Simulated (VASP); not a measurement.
The system is TiSi.

```xyz
8
Lattice="6.4184 -0.0269 -0.0649 -0.0150 3.6021 0.0265 -0.0498 0.0364 5.0486" Properties=species:S:1:pos:R:3 pbc="T T T"
Ti    2.1875    2.6793    1.9282
Ti    4.2302    1.0428    3.4210
Ti    1.3358    0.8192    4.4840
Ti    5.5328    2.6173    0.5877
Si    2.8053    2.5075    4.2346
Si    3.1066    0.8108    0.9072
Si    6.0797    2.8299    3.2291
Si    0.0766    0.9081    1.9502
```

The cell was built by a generator and needn't be a form met in nature.

```yaml
Program: VASP 6.6.1
Task: relaxation of cell and atoms
Functional: PBE
Potentials_or_basis: VASP PAW PBE potentials, release 64 (Ti_sv, Si)
Cutoff: 520 eV
k_mesh: 4 × 6 × 5
Occupations: gaussian, width 0.15 eV
Spin: no spin polarisation
```

At the start: pressure 16.3 GPa; volume 14.59 Å³/atom.

**Question.** How do energy, volume and symmetry change on relaxing?

**Answer.** Over 16 steps the energy falls by 529.9 meV/atom and the volume is 14.92 Å³/atom (+2.3 %); space group Pnma (No. 62, to 0.05 Å).

The path:
| step | energy change (eV) | largest force (eV/Å) | pressure (GPa) | volume (Å³) |
| --- | --- | --- | --- | --- |
| 1 | 0.0000 | 6.5590 | 16.27 | 116.70 |
| 2 | -2.2456 | 1.0214 | -17.10 | 143.42 |
| 3 | -2.9153 | 1.7609 | -10.34 | 132.76 |
| 4 | -3.9788 | 1.2173 | 0.45 | 119.58 |
| 5 | -3.9915 | 1.1858 | 2.34 | 118.03 |
| 6 | -4.1840 | 0.6359 | 0.88 | 118.88 |
| 7 | -4.1885 | 0.6251 | 0.63 | 119.02 |
| 8 | -4.2220 | 0.1795 | -0.70 | 120.03 |
| 9 | -4.2235 | 0.1968 | -1.02 | 120.29 |
| 10 | -4.2331 | 0.1686 | 0.56 | 118.95 |
| 11 | -4.2332 | 0.1645 | 0.50 | 119.03 |
| 12 | -4.2374 | 0.0722 | 0.02 | 119.35 |
| 13 | -4.2376 | 0.0736 | -0.06 | 119.41 |
| 14 | -4.2388 | 0.0507 | -0.02 | 119.38 |
| 15 | -4.2390 | 0.0370 | 0.00 | 119.36 |
| 16 | -4.2393 | 0.0183 | 0.02 | 119.35 |

Final structure:
```
Ti Si
1.0
     6.54531   -0.00050    0.00127
    -0.00022    3.63862    0.00006
    -0.00031   -0.00020    5.01127
Ti Si
4 4
Direct
  0.32331 0.74189 0.39004
  0.67473 0.24146 0.64642
  0.17481 0.24192 0.88811
  0.82293 0.74186 0.14498
  0.45422 0.74170 0.87267
  0.54369 0.24187 0.16447
  0.95422 0.74182 0.66227
  0.04366 0.24178 0.37015
```

The PBE cell relaxation behind this (8 atoms in its input) took 32 min of wall time on 4 MPI ranks of Intel Xeon Platinum 8375C (Ice Lake). The command was `mpirun -np 4 vasp_std > vasp.out`. The host was shared, so the time is rough.

Checking the settings:

There is a warning in the output of the VASP run above:

```
You have a (more or less) 'small supercell' and for smaller cells
it is recommended to use the reciprocal-space projection scheme!
The real-space optimization is not efficient for small cells and it
is also less accurate ...
Therefore, set LREAL=.FALSE. in the INCAR file.
```

LREAL = Auto evaluates the projectors on a real-space grid. That approximation is meant to save time in large cells, and LREAL = .FALSE. avoids its error.

So the calculation was run again with this line in the INCAR, and nothing else changed:

```
LREAL = .FALSE.
```

The warning no longer appears.

|  | first run | second run |
| --- | --- | --- |
| relaxed volume per atom (Å³) | 14.92 | 14.91 |
| relaxed length of the first cell vector (Å) | 6.545 | 6.542 |
| relaxed length of the second cell vector (Å) | 3.639 | 3.639 |
| relaxed length of the third cell vector (Å) | 5.011 | 5.012 |

Here the values hardly move, which could only be known by checking.

Both runs used VASP 6.6.1, the later one in a build with local bug fixes. The second took 29 min on one core of an Intel Xeon 6975P-C, on a shared host.
